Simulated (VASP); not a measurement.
Runs of VASP 6.6.1 on Be2Al5. The structure is tetragonal, space group P4/mmm (No. 123). The conventional cell has a = 6.411 Å, b = 6.411 Å, c = 2.688 Å, α = 90.00°, β = 90.00°, γ = 90.00°. Be (site symmetry mmm) has 8 Al at 2.66 Å and 2 Be at 2.69 Å as nearest neighbours. Al (site symmetry m2m) has 5 Al at 2.64 to 2.69 Å and 4 Be at 2.66 Å as nearest neighbours. Al (site symmetry 4/mmm) has 6 Al at 2.64 to 2.69 Å as nearest neighbours. The cell was built by a generator and needn't be a form met in nature.

```tsv
level	pressure (GPa)	relaxed volume (Å³/atom)	largest force (eV/Å)
RPBE	0.1	16.07	-
vdW-DF-cx	0.0	15.83	0.02
PBE	0.0	(b)	0.01
optB88-vdW	0.0	16.07	0.02
PW91	0.0	15.89	0.01
AM05	0.0	15.46	-
revPBE	0.0	(a)	-
BLYP	0.0	16.75	-
```

Alike in all rows: task relaxation of cell and atoms; potentials or basis VASP PAW PBE potentials, release 64 (Be, Al); no spin polarisation; cell relaxed; k mesh 3 × 3 × 7; cutoff (eV) 600; smearing fermi-dirac 0.05 eV.

Question: Fill in the values left out.

Answer: (a) 16.04; (b) 15.81.

Caveats: the PAW data sets were made with another functional, which shifts forces and pressure a little (some runs).

Timing: 8 timed runs behind this (inputs of 7 atoms) took 39 s to 5.1 min of wall time each (median 57 s), on one MPI rank of Intel Xeon 6975P-C (Granite Rapids). For example: RPBE cell relaxation, 39 s; vdW-DF-cx cell relaxation, 5.1 min. The times give a sense of scale, and aren't a controlled comparison. The hosts were shared, so the times are rough.

Checking the settings:

The output of the VASP runs behind these results holds a warning:

```
Your highest band is occupied at some k-points! Unless you are
performing a calculation for an insulator or semiconductor, without
unoccupied bands, you have included TOO FEW BANDS!! Please increase
the parameter NBANDS in file INCAR to ensure that the highest band
is unoccupied at all k-points. It is always recommended to include
a few unoccupied bands to accelerate the convergence of
molecular-dynamics runs (even for insulators or semiconductors),
since the presence of unoccupied bands improves wavefunction
prediction and helps to suppress 'band-crossings'.
```

With so few bands the highest one wasn't always empty. A run without an empty band can't tell whether further states should be occupied, and if they should, its results are off.

Each run in the table below was done again with the change shown and all else as before. The warning no longer appears.

| run | change | quantity | first run | second run |
| --- | --- | --- | --- | --- |
| Be2Al5, vdW-DF-cx, 3×3×7 mesh | NBANDS default → 19 | relaxed volume per atom (Å³) | 15.83 | 15.83 |
| Be2Al5, BLYP, 3×3×7 mesh | NBANDS default → 19 | relaxed volume per atom (Å³) | 16.75 | 16.75 |
| Be2Al5, AM05, 3×3×7 mesh | NBANDS default → 19 | relaxed volume per atom (Å³) | 15.46 | 15.46 |
| Be2Al5, PBE, 3×3×7 mesh | NBANDS default → 19 | relaxed volume per atom (Å³) | 15.81 | 15.81 |
| Be2Al5, PW91, 3×3×7 mesh | NBANDS default → 19 | relaxed volume per atom (Å³) | 15.89 | 15.89 |
| Be2Al5, optB88-vdW, 3×3×7 mesh | NBANDS default → 19 | relaxed volume per atom (Å³) | 16.07 | 16.07 |
| Be2Al5, RPBE, 3×3×7 mesh | NBANDS default → 19 | relaxed volume per atom (Å³) | 16.07 | 16.07 |
| Be2Al5, revPBE, 3×3×7 mesh | NBANDS default → 19 | relaxed volume per atom (Å³) | 16.04 | 16.04 |

The values in the table hardly move, which could only be known by checking.

All runs used VASP 6.6.1, the later ones in a build with local bug fixes. The second runs took 60 s to 22 min each on one core of an Intel Xeon, on a shared host.

The runs were launched with:

```sh
cat potpaw_PBE.64/Be/POTCAR potpaw_PBE.64/Al/POTCAR > POTCAR
mpirun -np 1 vasp_std > vasp.out
```
